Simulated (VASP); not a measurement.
# TiRuC2: structure and properties in VASP, part 2 of 2

Aim: relax TiRuC2, then compute properties on the relaxed cell. The cell is invented: it takes the structure of a Materials Project entry for ZrTiC2 (space group 166 there), with some of its atoms replaced by other elements, volume scaled by an estimate. It may not be a known or stable phase. Left out of this account: 1 further run (relaxation: it shows nothing beyond the runs told). The atoms of the start are displaced at random from the sites of a R-3m cell.

VASP 6.6.1, plane waves and PAW; the level of theory is named at each step.

So far. Step 4 (Density, ELF and potential (PBEsol + D4)): In this run the pressure is -0.05 GPa, small enough to go on. Step 5 (Bands along the symmetry lines (PBEsol + D4)): There is no gap at this level. The relaxed cell has a = 3.072, c = 14.100 Å (conventional setting).

## 6. Total and projected DOS (PBEsol + D4) (continued)

The density of states has structure finer than the step of the table below, so its rows give means over 0.5 eV, whole bins alone (the curve runs from -12.0 to 5.49 eV). Peaks (eV: height): total -5.10: 6.82, -4.61: 5.54, 1.93: 4.68, 2.90: 8.00; Ti d -4.05: 0.792, 1.93: 2.69, 2.90: 5.41; Ru d -5.42: 1.90, -5.10: 2.68, -4.61: 1.49, -0.33: 2.35; C p -5.42: 0.942, -5.10: 1.30, -4.61: 1.14, -4.13: 0.918; Ru p -10.91: 0.151, -5.10: 0.149, -4.61: 0.197, -4.05: 0.0933.

States under -12.0 eV and over 5.5 eV are left out. The density of states by energy, zero at the Fermi level; means over each step; 7 of 9 lines; values in states/eV/cell:

```csv
energy (eV),total,Ti d,Ru d,C p,Ru p,Ti p,C s
-11.5,2.11,0.0686,0.277,0.0124,0.0429,0.0463,0.855
-11.0,2.67,0.116,0.258,0.0133,0.0988,0.0643,1.14
-10.5,0.935,0.0268,0.0570,0.00531,0.0459,0.0337,0.412
-10.0,0.0850,0.00140,0.00426,5.3e-4,0.00424,0.00384,0.0389
-9.5,7.9e-4,0,1.4e-5,0,3.8e-5,3.3e-5,3.8e-4
-9.0,0,0,0,0,0,0,0
-8.5,0,0,0,0,0,0,0
-8.0,0.00753,4.2e-4,0.00157,0.00136,3.3e-5,3.0e-5,1.0e-4
-7.5,0.330,0.0184,0.0731,0.0596,0.00266,0.00232,0.00505
-7.0,0.907,0.0470,0.229,0.167,0.0122,0.00964,0.0137
-6.5,2.22,0.0930,0.665,0.426,0.0385,0.0280,0.0250
-6.0,1.25,0.0669,0.365,0.253,0.0238,0.0333,0.0128
-5.5,3.80,0.231,1.41,0.761,0.0752,0.104,0.0340
-5.0,3.83,0.243,1.45,0.736,0.0890,0.124,0.0313
-4.5,3.25,0.407,0.872,0.670,0.109,0.0926,0.0328
-4.0,3.24,0.632,0.820,0.668,0.0728,0.0446,0.0295
-3.5,1.93,0.410,0.464,0.412,0.0475,0.0211,0.0112
-3.0,1.73,0.379,0.431,0.381,0.0411,0.0154,0.00726
-2.5,1.15,0.238,0.301,0.254,0.0285,0.0126,0.00369
-2.0,0.854,0.151,0.317,0.152,0.0163,0.00953,0.00373
-1.5,1.50,0.225,0.633,0.245,0.0256,0.0181,0.00857
-1.0,2.26,0.192,1.15,0.356,0.0396,0.0311,0.0181
-0.5,2.31,0.335,1.37,0.238,0.0252,0.0162,0.00762
0.0,2.49,0.345,1.50,0.251,0.0321,0.0116,0.0101
0.5,2.08,0.451,0.819,0.349,0.0378,0.0192,0.0144
1.0,1.33,0.493,0.355,0.193,0.0169,0.0108,0.0122
1.5,2.53,1.27,0.504,0.276,0.0159,0.0129,0.0345
2.0,3.51,1.90,0.670,0.367,0.0208,0.0220,0.0293
2.5,2.54,1.54,0.326,0.274,0.0114,0.0182,0.0230
3.0,4.87,3.05,0.432,0.623,0.0293,0.0359,0.0334
3.5,1.95,0.637,0.458,0.379,0.0174,0.0393,0.0443
4.0,1.65,0.396,0.505,0.307,0.0171,0.0346,0.0820
4.5,1.81,0.431,0.613,0.288,0.0176,0.0354,0.122
5.0,1.54,0.517,0.405,0.221,0.0201,0.0254,0.101
```

Force by atom:

```csv
atom,x (eV/Å),y (eV/Å),z (eV/Å),size
Ru1,0.0000,0.0000,0.0123,0.0123
Ti2,0.0000,0.0000,0.0081,0.0081
C3,0.0000,0.0000,-0.0935,0.0935
C4,0.0000,0.0000,0.0730,0.0730
```

The finer mesh and the other smearing move the Fermi level by +0.01 eV from the 7×7×7 run, a small shift, which tests the Fermi level alone. Of the states within 0.3 eV of the Fermi level, the largest shares in the PAW spheres are Ru d 60 %, Ti d 14 % and C p 10 %. The rest lies in smaller channels or between the spheres.

## 7. Band structure (TB-mBJ)

This step: TB-mBJ; plane waves and PAW (Ru_pv, Ti_sv, C); invented cell (VASP 6.6.1).

The mesh alone shows little of the dispersion and can miss band extrema, so KPOINTS_OPT adds a path through the symmetry points after the self-consistent cycle. TB-mBJ is a local potential fitted to gaps: it costs far less than a hybrid but gives no energy.

Contents of INCAR:

```
SYSTEM = TiRuC2
PREC = Accurate
ENCUT = 520
EDIFF = 1E-06
NELM = 150
ISMEAR = 0
SIGMA = 0.05
LREAL = .FALSE.
ALGO = Normal
METAGGA = MBJ
LASPH = .TRUE.
NBANDS = 31
LORBIT = 11
LWAVE = .FALSE.
LCHARG = .FALSE.
KPAR = 2
```

Contents of POSCAR:

```
TiRuC2
1.0
    1.5361499698      0.8868965974      4.6999418066
   -1.5361499698      0.8868965974      4.6999418066
    0.0000000000     -1.7737931947      4.6999418066
Ru Ti C
1 1 2
Direct
    0.9997592224      0.9997592224      0.9997592224
    0.4999985729      0.4999985729      0.4999985729
    0.7492614186      0.7492614186      0.7492614186
    0.2514237731      0.2514237731      0.2514237731
```

Contents of KPOINTS:

```
Automatic mesh
0
Gamma
7 7 7
0 0 0
```

Contents of KPOINTS_OPT:

```
Line mode
16
Line-mode
Reciprocal
  0.00000000   0.00000000   0.00000000 GAMMA
  0.50000000   0.00000000   0.00000000 L

  0.50000000   0.00000000   0.00000000 L
  0.50000000   0.19040607  -0.19040607 B1

  0.80959393   0.50000000   0.19040607 B
  0.50000000   0.50000000   0.50000000 Z

  0.50000000   0.50000000   0.50000000 Z
  0.00000000   0.00000000   0.00000000 GAMMA

  0.00000000   0.00000000   0.00000000 GAMMA
  0.34520303   0.00000000  -0.34520303 X

  0.65479697   0.34520303   0.00000000 Q
  0.50000000   0.50000000   0.00000000 F

  0.50000000   0.50000000   0.00000000 F
  0.65479697   0.65479697   0.19040607 P1

  0.65479697   0.65479697   0.19040607 P1
  0.50000000   0.50000000   0.50000000 Z

  0.50000000   0.00000000   0.00000000 L
  0.80959393   0.34520303   0.34520303 P
```

Potentials, in the order of the species: Ru_pv, Ti_sv and C (PBE family, release 64).

Run with:

```console
> mpirun -np 2 vasp_std
```

The job ended after 7.2 min (2 MPI ranks of Intel Xeon Platinum 8488C (Sapphire Rapids), shared host).

The run ended with an error.

VASP's message: “EDDAV: Call to ZHEGV failed. Returncode = 7 1 8”. No number of this run is used.

## 8. Core-level energies (PBEsol + D4)

This step: PBEsol with D4; plane waves and PAW (Ru_pv, Ti_sv, C); invented cell (VASP 6.6.1).

Core levels shift with the potential at each site, so they tell like atoms on unlike sites apart.

Contents of INCAR:

```
SYSTEM = TiRuC2
PREC = Accurate
ENCUT = 520
EDIFF = 1E-06
NELM = 100
ISMEAR = 0
SIGMA = 0.05
LREAL = .FALSE.
ALGO = Normal
GGA = PS
IVDW = 13
NBANDS = 23
LASPH = .TRUE.
LORBIT = 11
LWAVE = .FALSE.
LCHARG = .FALSE.
KPAR = 2
ICORELEVEL = 1
```

POSCAR is that of step 7.

KPOINTS is that of step 7.

Run with:

```console
> mpirun -np 2 vasp_std
```

It took 38 s on 2 MPI ranks; peak memory 0.51 GiB.

These are scalar-relativistic Kohn-Sham levels of the ground state, with no core hole, so they are not binding energies.

Numbers from this step:

| Property | Result |
| --- | --- |
| SCF cycles | 15 |
| bands | 23 |
| irreducible k-points | 44 |
| free energy (TOTEN) | -38.89 eV |
| Fermi energy | 11.47 eV |
| pressure | -0.002697 GPa |

Kohn-Sham core levels. Core levels, by row:

```csv
atom,shell,level below the Fermi level (eV)
Ru1,1s,21930
Ru1,2s,3151
Ru1,2p,2821
Ru1,3s,552.6
Ru1,3p,444.4
Ru1,3d,270.4
Ru1,4s,73.36
Ti2,1s,4863
Ti2,2s,531.7
Ti2,2p,439
C3,1s,266.1
C4,1s,266.1
```

Atoms of one element give levels within 0.1 eV of each other.

## 9. Field gradients at the nuclei (PBEsol + D4)

Field gradients probe how far the charge around each nucleus departs from cubic symmetry; LASPH keeps the non-spherical terms inside the spheres.

Changes to INCAR since step 8:

```diff
@@ -3,3 +3,3 @@
 ENCUT = 520
-EDIFF = 1E-06
+EDIFF = 1E-07
 NELM = 100
@@ -17,2 +17,2 @@
 KPAR = 2
-ICORELEVEL = 1
+LEFG = .TRUE.
```

POSCAR is that of step 8.

KPOINTS is that of step 8.

Run with:

```console
> mpirun -np 2 vasp_std
```

Run time: 43 s. Hardware: 2 MPI ranks; peak memory 0.51 GiB; 84 s of CPU time.

This step gave:

```
SCF cycles : 17
pressure   : 0.009756 GPa
```

Electric field gradients, by row:

```csv
atom,Vxx (V/Å²),Vyy (V/Å²),Vzz (V/Å²),asymmetry
Ru1,-3.861,-3.861,7.723,0
Ti2,-16.82,-16.82,33.64,0
C3,-0.478,-0.478,0.957,0
C4,-0.469,-0.469,0.938,0
```

The largest gradient, 33.64 V/Å², sits on Ti2; times the quadrupole moment of a nucleus that has one, it gives the coupling that NMR and NQR see.

## 10. What came out

* relaxed volume: 9.605 Å³/atom
* relaxed conventional cell a, b, c: 3.072, 3.072, 14.100 Å; angles 90.0, 90.0, 120.0°
* space group after relaxing, within 0.02 Å (lengths above averaged to it): R-3m (No. 166)
* band gap: none, a metal
* DOS at the Fermi level: 1.85 states/eV/cell
* shallowest level of the frozen cores: Ru1 4s, 73.4 eV deep
* largest field gradient Vzz: 33.64 V/Å² on Ti2

With PBEsol + D4, TiRuC2 relaxes to 9.605 Å³/atom in space group R-3m and comes out as a metal. Not obtained: band structure (TB-mBJ), because the run crashed. Bands along the symmetry lines (PBEsol + D4): Of the bands kept, 2 cross the Fermi level on this path. Spin-orbit coupling is left out; it would split some degenerate bands. The k-sampling is coarse for a metal, so the Fermi level, pressures and the shape of the cell carry errors. No search among competing phases was made. All values are for a static lattice at zero temperature.

## Going back to the run that failed

The band run in step 7 stopped with an error:

```text
|     EDDAV: Call to ZHEGV failed. Returncode = 7 1 8                         |
```

The first run and the new tries:

| run | outcome | wall time |
| --- | --- | --- |
| first run | stopped with an error | 7.2 min |
| the same settings | not converged after 150 cycles | 7.5 min |
| gentler mixing of the density and more electronic steps | converged after 49 cycles | 2.6 min |

The first run was on 2 MPI ranks of Intel Xeon Platinum 8488C (Sapphire Rapids), shared host. The new runs used another build of VASP 6.6.1, on 4 MPI ranks of AMD EPYC (Zen 4) in a virtual machine, shared host. The input that worked differs from the first in these lines:

```diff
-NELM = 150
+NELM = 400
-KPAR = 2
+KPAR = 4
+AMIN = 0.01
+AMIX = 0.1
+BMIX = 1
```

KPAR shares the k points among the ranks. Started by `mpirun -np 4 vasp_std`, it ends with:

```text
DAV:  47     0.261057483089E+03   -0.34985E-04   -0.32411E-08  1406   0.133E-03    0.210E-03
DAV:  48     0.261057475918E+03   -0.71701E-05   -0.90039E-09  1406   0.657E-04    0.228E-03
DAV:  49     0.261057476770E+03    0.85127E-06   -0.14847E-09  1406   0.292E-04
   1 F= 0.26105748E+03 E0= 0.26105955E+03  d E =-.414327E-02
```

Among its results: no gap.

[Lines on the potential files, build, host, timing and source positions are cut from VASP's logs without a mark.]

[Logs are printed without paths, hosts, clocks, repeated set-up lines and the standing remarks that a program may print on its own settings, such as how far it seeks lower states.]

[Hosts, paths, dates, database ids (printed as entryN), source tags and the programs' standing remarks are cut or masked in the printed files.]

[In band tables of VASP the shares of atoms and orbitals are scaled to a sum of 1 inside the atoms' spheres.]
